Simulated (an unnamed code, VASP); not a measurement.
## BP in two plane-wave programs

Aim: how closely do two programs agree when they are given the same cell, functional and k mesh? The cell is taken from a series of runs on this material, whose earlier steps may have relaxed, scaled, displaced or heated it; both programs get it as it stands.

Calculated with the unnamed code; plane waves, with VASP 6.6.1 beside it; LDA.

## (1) The starting structure

The cell holds 2 atoms: 1 B and 1 P. Its edges and angles: a = 3.179 Å, b = 3.227 Å, c = 23.800 Å, α = 90.0°, β = 90.0°, γ = 119.5°. Vacuum lies along c.

## (2) VASP: zone-centre phonons, LDA, pair 1

Second derivatives magnify differences that forces hide, and they need a tight electronic threshold.

Lines of VASP's logs that name or quote its potential files are left out.

The input, INCAR:

```
SYSTEM = BP
PREC = Accurate
ENCUT = 500
EDIFF = 1E-08
NELM = 120
ISMEAR = 0
SIGMA = 0.01
LREAL = .FALSE.
ALGO = Normal
GGA = CA
NBANDS = 10
LORBIT = 11
LWAVE = .FALSE.
LCHARG = .FALSE.
ISIF = 2
LDIPOL = .TRUE.
IDIPOL = 3
DIPOL = 0.5 0.5 0.42
LVHAR = .TRUE.
IBRION = 8
LASPH = .TRUE.
GGA_COMPAT = .FALSE.
EFERMI = MIDGAP
NELMDL = -8
KPAR = 2
```

The input, POSCAR:

```
BP
1.0
    3.1790750675      0.0000000000      0.0000000000
   -1.5895375337      2.8082229644      0.0000000000
    0.0000000000      0.0000000000     23.8000000000
B P
1 1
Direct
    0.3341124193      0.6682248386      0.4201680672
    0.6658875807      0.3317751614      0.4201680672
```

The input, KPOINTS:

```
Automatic mesh
0
Gamma
12 12 1
0 0 0
```

Potentials, in the order of the species: B and P (LDA family, release 64).

Run with:

```console
$ mpirun -np 2 vasp_std
```

Numbers of over 12 decimals in the logs are rounded to 6 here.

Log:

```text
[banner, memory and clock lines left out]
running    2 mpi-ranks, on    1 nodes
 distrk:  each k-point on    1 cores,    2 groups
 distr:  one band on    1 cores,    1 groups

 POSCAR found type information on POSCAR B P
 POSCAR found :  2 types and       2 ions
 LDA part: xc-table for (Slater(with rela. corr.)+CA(PZ))
 , standard interpolation
 POSCAR, INCAR and KPOINTS ok, starting setup
 FFT: planning ... GRIDC
 FFT: planning ... GRID_SOFT
 FFT: planning ... GRID
 WAVECAR not read
 entering main loop
       N       E                     dE             d eps       ncg     rms          rms(c)
DAV:   1     0.493093358159E+02    0.49309E+02   -0.24865E+03   860   0.502E+02
DAV:   2    -0.918053257232E+01   -0.58490E+02   -0.52665E+02  1208   0.944E+01
DAV:   3    -0.142669233324E+02   -0.50864E+01   -0.50816E+01  1312   0.386E+01
DAV:   4    -0.143160903363E+02   -0.49167E-01   -0.49158E-01  1414   0.426E+00
DAV:   5    -0.143162434683E+02   -0.15313E-03   -0.15308E-03  1350   0.248E-01
DAV:   6    -0.143162449357E+02   -0.14674E-05   -0.14674E-05  1392   0.198E-02
DAV:   7    -0.143162449472E+02   -0.11521E-07   -0.11504E-07  1366   0.147E-03
DAV:   8    -0.143162449474E+02   -0.13756E-09   -0.15312E-09  1464   0.134E-04    0.730E+00
DAV:   9    -0.135217585113E+02    0.79449E+00   -0.26598E+00  1046   0.639E+00    0.379E+00
DAV:  10    -0.133535775865E+02    0.16818E+00   -0.33957E-01  1288   0.300E+00    0.123E+00
DAV:  11    -0.133356897493E+02    0.17888E-01   -0.59730E-02  1182   0.117E+00    0.300E-01
DAV:  12    -0.133344523813E+02    0.12374E-02   -0.19891E-03  1162   0.255E-01    0.118E-01
DAV:  13    -0.133343437945E+02    0.10859E-03   -0.63961E-04  1186   0.136E-01    0.570E-02
DAV:  14    -0.133344688693E+02   -0.12507E-03   -0.93032E-04  1062   0.114E-01    0.326E-02
[...]
DAV:  20    -0.133358513967E+02   -0.35351E-04   -0.12392E-06  1210   0.416E-03    0.826E-04
DAV:  21    -0.133358771179E+02   -0.25721E-04   -0.15263E-06  1088   0.335E-03    0.634E-04
DAV:  22    -0.133358811648E+02   -0.40469E-05   -0.68984E-08  1194   0.912E-04    0.493E-04
DAV:  23    -0.133358828202E+02   -0.16554E-05   -0.35607E-08  1078   0.714E-04    0.112E-04
DAV:  24    -0.133358832605E+02   -0.44029E-06   -0.48683E-09  1074   0.280E-04    0.781E-05
DAV:  25    -0.133358833060E+02   -0.45466E-07   -0.25798E-10  1214   0.732E-05    0.373E-05
DAV:  26    -0.133358833302E+02   -0.24272E-07   -0.19244E-10   934   0.531E-05    0.976E-06
DAV:  27    -0.133358833307E+02   -0.48033E-09    0.24244E-11  1254   0.114E-05
   1 F= -.13335883E+02 E0= -.13335883E+02  d E =0.000000E+00
 Linear response reoptimize wavefunctions to high precision
DAV:   1    -0.133358833306E+02    0.16030E-09    0.23707E-11   938   0.104E-05
DAV:   2    -0.133358833306E+02   -0.19327E-10    0.27805E-11  1450   0.204E-06
 Linear response DOF=           6
 Linear response progress:
  Degree of freedom:   1/  6
       N       E                     dE             d eps       ncg     rms          rms(c)
RMM:   1    -0.478839424660E-01   -0.47884E-01    0.13944E-02  3305   0.125E+00
RMM:   2    -0.452134534709E-01    0.26705E-02   -0.17794E-03  2683   0.278E-01    0.192E-01
RMM:   3    -0.449562703663E-01    0.25718E-03   -0.62893E-04  2369   0.132E-01    0.100E-01
RMM:   4    -0.453625772106E-01   -0.40631E-03   -0.59683E-04  2371   0.125E-01    0.124E-02
RMM:   5    -0.453006385688E-01    0.61939E-04   -0.19157E-05  2520   0.293E-02    0.166E-03
RMM:   6    -0.453054851033E-01   -0.48465E-05   -0.68212E-07  2763   0.489E-03    0.111E-03
RMM:   7    -0.452998662826E-01    0.56188E-05   -0.73740E-08  2625   0.184E-03    0.460E-04
RMM:   8    -0.453040224850E-01   -0.41562E-05   -0.27200E-08  2858   0.908E-04    0.888E-05
RMM:   9    -0.453037684570E-01    0.25403E-06    0.33944E-09  2944   0.235E-04    0.365E-05
RMM:  10    -0.453036411706E-01    0.12729E-06    0.17497E-08  3058   0.706E-05    0.692E-06
RMM:  11    -0.453035933059E-01    0.47865E-07   -0.47108E-09  3094   0.334E-05    0.421E-06
RMM:  12    -0.453035857731E-01    0.75328E-08   -0.26975E-08  3082   0.225E-05    0.647E-07
 first order change of Fermi-energy  -0.76046E-07
 force on displaced ion       1 direction 1 : -26.483   0.021   0.000
 Linear response progress:
  Degree of freedom:   2/  6
       N       E                     dE             d eps       ncg     rms          rms(c)
RMM:   1    -0.475624106910E-01   -0.47562E-01    0.16156E-02  1880   0.125E+00
RMM:   2    -0.450510601750E-01    0.25114E-02   -0.18388E-03  1561   0.280E-01    0.193E-01
RMM:   3    -0.447771692225E-01    0.27389E-03   -0.66555E-04  1367   0.134E-01    0.100E-01
RMM:   4    -0.451766766012E-01   -0.39951E-03   -0.61552E-04  1400   0.126E-01    0.126E-02
RMM:   5    -0.451108450151E-01    0.65832E-04   -0.19516E-05  1534   0.297E-02    0.165E-03
RMM:   6    -0.451159828977E-01   -0.51379E-05   -0.80358E-07  1702   0.500E-03    0.109E-03
RMM:   7    -0.451100378108E-01    0.59451E-05   -0.13304E-07  1610   0.190E-03    0.436E-04
RMM:   8    -0.451137753289E-01   -0.37375E-05   -0.27154E-08  1715   0.858E-04    0.867E-05
RMM:   9    -0.451135339021E-01    0.24143E-06   -0.38904E-10  1709   0.236E-04    0.374E-05
RMM:  10    -0.451134404866E-01    0.93416E-07   -0.81815E-09  1720   0.841E-05    0.126E-05
RMM:  11    -0.451133420732E-01    0.98413E-07   -0.58040E-08  1830   0.622E-05    0.121E-05
RMM:  12    -0.451133842932E-01   -0.42220E-07    0.59746E-08  1854   0.526E-05    0.911E-06
RMM:  13    -0.451134119134E-01   -0.27620E-07    0.56002E-09  1868   0.367E-05    0.304E-06
RMM:  14    -0.451134060087E-01    0.59047E-08    0.89798E-08  1855   0.226E-05    0.199E-06
 first order change of Fermi-energy  -0.28261E-01
 force on displaced ion       1 direction 2 :  -0.000 -25.815   0.000
 Linear response progress:
  Degree of freedom:   3/  6
       N       E                     dE             d eps       ncg     rms          rms(c)
RMM:   1    -0.452087515752E-01   -0.45209E-01   -0.21823E-03  1874   0.908E-01
RMM:   2    -0.452687844841E-01   -0.60033E-04   -0.60603E-04  1606   0.150E-01    0.132E-01
RMM:   3    -0.452129718994E-01    0.55813E-04   -0.71986E-05  1471   0.517E-02    0.758E-02
RMM:   4    -0.454438812567E-01   -0.23091E-03   -0.81310E-05  1660   0.529E-02    0.787E-03
RMM:   5    -0.454380401906E-01    0.58411E-05   -0.78591E-06  1670   0.135E-02    0.315E-03
RMM:   6    -0.454685432675E-01   -0.30503E-04   -0.21639E-06  1643   0.584E-03    0.170E-03
RMM:   7    -0.454959928619E-01   -0.27450E-04   -0.12623E-06  1665   0.334E-03    0.764E-04
RMM:   8    -0.455191806823E-01   -0.23188E-04   -0.15295E-06  1771   0.323E-03    0.473E-04
RMM:   9    -0.455238227549E-01   -0.46421E-05   -0.87058E-07  1805   0.221E-03    0.202E-04
RMM:  10    -0.455211961858E-01    0.26266E-05   -0.19497E-07  1811   0.105E-03    0.153E-04
RMM:  11    -0.455181908821E-01    0.30053E-05   -0.97411E-08  1829   0.761E-04    0.767E-05
RMM:  12    -0.455181251800E-01    0.65702E-07   -0.35726E-09  1842   0.129E-04    0.349E-05
RMM:  13    -0.455176763458E-01    0.44883E-06   -0.39701E-09  1828   0.191E-04    0.119E-05
RMM:  14    -0.455176673470E-01    0.89988E-08   -0.87884E-10  1859   0.750E-05    0.977E-06
 first order change of Fermi-energy   0.39426E-01
 force on displaced ion       1 direction 3 :   0.000   0.000  -0.007
 Linear response progress:
  Degree of freedom:   4/  6
       N       E                     dE             d eps       ncg     rms          rms(c)
RMM:   1    -0.470208322384E-01   -0.47021E-01    0.11751E-02  3327   0.155E+00
RMM:   2    -0.446198275835E-01    0.24010E-02   -0.16024E-03  2586   0.296E-01    0.200E-01
RMM:   3    -0.446983751044E-01   -0.78548E-04   -0.21363E-04  2374   0.885E-02    0.106E-01
RMM:   4    -0.450899419028E-01   -0.39157E-03   -0.17198E-04  2475   0.690E-02    0.141E-02
RMM:   5    -0.450878292613E-01    0.21126E-05   -0.65425E-06  2642   0.148E-02    0.831E-03
RMM:   6    -0.450678872219E-01    0.19942E-04   -0.51584E-07  2662   0.446E-03    0.553E-03
RMM:   7    -0.450716934718E-01   -0.38062E-05   -0.30443E-08  2600   0.120E-03    0.667E-04
RMM:   8    -0.450724568777E-01   -0.76341E-06   -0.69146E-09  2856   0.326E-04    0.144E-04
RMM:   9    -0.450719883636E-01    0.46851E-06   -0.16961E-10  2924   0.114E-04    0.411E-05
RMM:  10    -0.450721027621E-01   -0.11440E-06    0.22274E-08  3026   0.506E-05    0.119E-05
RMM:  11    -0.450720735084E-01    0.29254E-07    0.35346E-08  3038   0.302E-05    0.686E-06
RMM:  12    -0.450720711790E-01    0.23295E-08    0.30252E-09  3089   0.243E-05    0.817E-07
 first order change of Fermi-energy  -0.38973E-04
 force on displaced ion       2 direction 1 : -26.486   0.032   0.000
 Linear response progress:
  Degree of freedom:   5/  6
       N       E                     dE             d eps       ncg     rms          rms(c)
RMM:   1    -0.470907827156E-01   -0.47091E-01    0.17724E-02  1910   0.156E+00
RMM:   2    -0.451056251594E-01    0.19852E-02   -0.16853E-03  1482   0.303E-01    0.203E-01
RMM:   3    -0.451875560436E-01   -0.81931E-04   -0.22428E-04  1372   0.916E-02    0.107E-01
RMM:   4    -0.455829009715E-01   -0.39534E-03   -0.16662E-04  1500   0.693E-02    0.146E-02
RMM:   5    -0.455835643386E-01   -0.66337E-06   -0.62086E-06  1594   0.151E-02    0.857E-03
RMM:   6    -0.455638541494E-01    0.19710E-04   -0.83324E-07  1620   0.448E-03    0.581E-03
RMM:   7    -0.455656704939E-01   -0.18163E-05   -0.21782E-07  1609   0.120E-03    0.118E-03
RMM:   8    -0.455670242775E-01   -0.13538E-05   -0.21489E-08  1700   0.387E-04    0.288E-04
RMM:   9    -0.455667911885E-01    0.23309E-06    0.15969E-08  1692   0.135E-04    0.263E-05
RMM:  10    -0.455668539148E-01   -0.62726E-07    0.93838E-09  1715   0.653E-05    0.132E-05
RMM:  11    -0.455667948849E-01    0.59030E-07    0.23124E-08  1812   0.604E-05    0.145E-05
RMM:  12    -0.455668212496E-01   -0.26365E-07    0.57722E-09  1858   0.489E-05    0.107E-05
RMM:  13    -0.455668355080E-01   -0.14258E-07    0.46506E-10  1868   0.436E-05    0.670E-06
RMM:  14    -0.455668416468E-01   -0.61389E-08   -0.15165E-08  1870   0.361E-05    0.251E-06
 first order change of Fermi-energy   0.28263E-01
 force on displaced ion       2 direction 2 :  -0.000 -25.826   0.000
 Linear response progress:
  Degree of freedom:   6/  6
       N       E                     dE             d eps       ncg     rms          rms(c)
RMM:   1    -0.699998646583E-01   -0.70000E-01    0.38591E-03  1907   0.112E+00
RMM:   2    -0.701980478689E-01   -0.19818E-03   -0.65065E-04  1628   0.176E-01    0.107E-01
RMM:   3    -0.693171563069E-01    0.88089E-03   -0.70008E-04  1539   0.103E-01    0.606E-02
RMM:   4    -0.693117585706E-01    0.53977E-05   -0.16590E-04  1654   0.504E-02    0.238E-02
RMM:   5    -0.695461056697E-01   -0.23435E-03   -0.15178E-05  1628   0.212E-02    0.560E-03
RMM:   6    -0.697396196870E-01   -0.19351E-03   -0.13267E-05  1661   0.141E-02    0.418E-03
RMM:   7    -0.698458140184E-01   -0.10619E-03   -0.67321E-06  1700   0.752E-03    0.198E-03
RMM:   8    -0.698710652079E-01   -0.25251E-04   -0.39883E-06  1750   0.528E-03    0.799E-04
RMM:   9    -0.698652651322E-01    0.58001E-05   -0.14414E-06  1796   0.296E-03    0.492E-04
RMM:  10    -0.698581706355E-01    0.70945E-05   -0.35383E-07  1750   0.155E-03    0.197E-04
RMM:  11    -0.698501727628E-01    0.79979E-05   -0.10039E-07  1825   0.797E-04    0.888E-05
RMM:  12    -0.698454457158E-01    0.47270E-05   -0.19405E-08  1760   0.404E-04    0.703E-05
RMM:  13    -0.698436013321E-01    0.18444E-05   -0.36010E-10  1838   0.218E-04    0.178E-05
RMM:  14    -0.698436058395E-01   -0.45075E-08    0.53833E-09  1802   0.686E-05    0.797E-06
 first order change of Fermi-energy   0.64718E-01
 force on displaced ion       2 direction 3 :  -0.000  -0.001  -8.383
 Linear response finished
```

Hardware: 2 MPI ranks of AMD EPYC 9R05 (Zen 5), shared host.

Parts of OUTCAR (step 2):

```text
ion  position               nearest neighbor table
   1  0.334  0.668  0.420-   2 1.85   2 1.85   2 1.86
   2  0.666  0.332  0.420-   1 1.85   1 1.85   1 1.86

  LATTYP: Found a base centered orthorhombic cell.
 ALAT       =     3.1790750675
 B/A-ratio  =     1.7666918237
 C/A-ratio  =     7.4864542342

 Subroutine GETGRP returns: Found  4 space group operations
 (whereof  2 operations were pure point group operations)

The static configuration has the point symmetry C_1h.
 The point group associated with its full space group is C_2v.

 Found     43 irreducible k-points:

   k-points           NKPTS =     43   k-points in BZ     NKDIM =     43   number of bands    NBANDS=     10

   dimension x,y,z NGX =    24 NGY =   24 NGZ =  180
   dimension x,y,z NGXF=    48 NGYF=   48 NGZF=  360

   ENCUT  =  500.0 eV  36.75 Ry    6.06 a.u.   5.80  5.88 43.39*2*pi/ulx,y,z

   NELECT =       8.0000    total number of electrons

 k-points in reciprocal lattice and weights: Automatic mesh
   0.00000000  0.00000000  0.00000000       0.007
   0.08333333  0.00000000  0.00000000       0.028
   0.16666667  0.00000000  0.00000000       0.028
   0.25000000  0.00000000  0.00000000       0.028
   0.33333333  0.00000000  0.00000000       0.028
   0.41666667  0.00000000  0.00000000       0.028
   0.50000000  0.00000000  0.00000000       0.014
   0.00000000  0.08333333  0.00000000       0.014
   0.08333333  0.08333333  0.00000000       0.028
[...]
0.16666667  0.41666667  0.00000000       0.014
   0.00000000  0.50000000  0.00000000       0.007

 dipolmoment           0.000000      0.000000      0.000000 electrons x Angstroem

 average (electrostatic) potential at core
       1 -41.6035       2 -93.3440

  Total       -0.4751390     -1.6512670     -0.0082818     -0.0000000      0.0000000      0.0000000
  in kB       -3.5827948    -12.4514111     -0.0624489     -0.0000000      0.0000000      0.0000000
  external PRESSURE =      -5.3655516 kB  Pullay stress =       0.0000000 kB

  energy-cutoff  :      500.00
  volume of cell :      212.48
      direct lattice vectors                 reciprocal lattice vectors
     3.179075067  0.000000000  0.000000000     0.314556901  0.178048540  0.000000000
    -1.589537534  2.808222964  0.000000000     0.000000000  0.356097081  0.000000000
     0.000000000  0.000000000 23.800000000     0.000000000  0.000000000  0.042016807

 POSITION                                       TOTAL-FORCE (eV/Angst)
 -----------------------------------------------------------------------------------
      0.00000      1.87652     10.00000        -0.000000     -0.001168      0.000000
      1.58954      0.93170     10.00000         0.000000      0.001168      0.000000
 -----------------------------------------------------------------------------------
    total drift:                               -0.000000     -0.000002      0.000001

 Eigenvectors and eigenvalues of the dynamical matrix
 ----------------------------------------------------

   1 f  =   28.419677 THz   178.566098 2PiTHz  947.978391 cm-1   117.534288 meV
             X         Y         Z           dx          dy          dz
      0.000000  1.876524 10.000000     0.860956    0.000000    0.000000
      1.589538  0.931699 10.000000    -0.508679   -0.000000    0.000000

   2 f  =   28.060279 THz   176.307930 2PiTHz  935.990145 cm-1   116.047935 meV
             X         Y         Z           dx          dy          dz
      0.000000  1.876524 10.000000     0.000000   -0.860925    0.000000
      1.589538  0.931699 10.000000    -0.000000    0.508732    0.000000

   3 f  =    9.908195 THz    62.255026 2PiTHz  330.501816 cm-1    40.976984 meV
             X         Y         Z           dx          dy          dz
      0.000000  1.876524 10.000000     0.000000    0.000000   -0.496265
      1.589538  0.931699 10.000000     0.000000    0.000000    0.868171

   4 f/i=    0.000805 THz     0.005060 2PiTHz    0.026862 cm-1     0.003330 meV
             X         Y         Z           dx          dy          dz
      0.000000  1.876524 10.000000    -0.508679    0.000000    0.000000
      1.589538  0.931699 10.000000    -0.860956    0.000000    0.000000

   5 f/i=    0.002541 THz     0.015967 2PiTHz    0.084767 cm-1     0.010510 meV
             X         Y         Z           dx          dy          dz
      0.000000  1.876524 10.000000     0.000000    0.508732    0.000000
      1.589538  0.931699 10.000000     0.000000    0.860925    0.000000

   6 f/i=    5.645248 THz    35.470140 2PiTHz  188.305208 cm-1    23.346860 meV
             X         Y         Z           dx          dy          dz
      0.000000  1.876524 10.000000     0.000000    0.000000    0.868171
      1.589538  0.931699 10.000000     0.000000    0.000000    0.496265

 ELASTIC MODULI CONTR FROM IONIC RELAXATION (kBar)
 Direction    XX          YY          ZZ          XY          YZ          ZX
 --------------------------------------------------------------------------------
 XX         -40.3840     33.0842     -0.0091     -0.0000     -0.0000     -0.0000
 YY          33.0842    -27.1039      0.0075     -0.0000      0.0000      0.0000
 ZZ          -0.0091      0.0075     -0.0000      0.0000      0.0000      0.0000
 XY          -0.0000     -0.0000      0.0000    -40.8167      0.0000      0.0000
 YZ          -0.0000      0.0000      0.0000      0.0000     -0.0000     -0.0000
 ZX          -0.0000      0.0000      0.0000      0.0000     -0.0000     -0.0000
 --------------------------------------------------------------------------------

 vacuum level on the upper side and lower side of the slab         1.378         1.378
```

The gap is read on the k-mesh alone, so it is an upper bound where the band edges lie off the mesh. Energies printed during the response cycles are not total energies of the cell.

## A fault in the set-up: the dipole correction in a response run

The input of VASP's phonon run in step 2 combines linear response (IBRION = 8) with the dipole correction (LDIPOL). VASP doesn't warn of that, but in this version the combination can spoil the modes that move atoms along the normal. The modes show it: a free slab can be moved in any direction at no cost, so three of them must be zero, yet only two lie within 10 cm⁻¹ of zero.

The rerun leaves the dipole correction out. Changes to INCAR:

```diff
-LDIPOL = .TRUE.
-IDIPOL = 3
-DIPOL = 0.5 0.5 0.42
-LVHAR = .TRUE.
```

The runs side by side:

| run | LDIPOL |
| --- | --- |
| first run | on |
| rerun | off |
| finite displacements | on |

The modes in cm⁻¹, with imaginary ones negative and each column sorted, so that a row need not be the same vibration throughout:

| no. | first run | rerun | finite displacements |
| --- | --- | --- | --- |
| 1 | -188.3 | -0.1 | -0.1 |
| 2 | -0.1 | 0.0 | 0.0 |
| 3 | 0.0 | 0.0 | 0.0 |
| 4 | 330.5 | 326.8 | 326.9 |
| 5 | 936.0 | 936.0 | 936.1 |
| 6 | 948.0 | 948.0 | 948.1 |

Finite displacements (IBRION = 6) are an independent check, and do work with the dipole correction. Row by row, the rerun and that check differ by at most 0.2 cm⁻¹. Differences are taken before rounding. The first run was on 2 MPI ranks of AMD EPYC 9R05 (Zen 5), shared host. The new runs used another build of VASP 6.6.1, on 2 MPI ranks of AMD EPYC (Zen 3) in a virtual machine, shared host.

Row by row, the first run and the rerun differ most at no. 1 (-188.3 against -0.1 cm⁻¹). The new values replace the first ones. The other numbers above are still those of the first settings.

(Continued in part 2 of 3.)

[Lines on the potential files, build, host, timing and source positions are cut from VASP's logs without a mark.]

[Logs are printed without paths, hosts, clocks, repeated set-up lines and the standing remarks that a program may print on its own settings, such as how far it seeks lower states.]

[Hosts, paths, dates, database ids (printed as entryN), source tags and the programs' standing remarks are cut or masked in the printed files.]

[VASP runs that did not converge can be left out without a line of their own.]
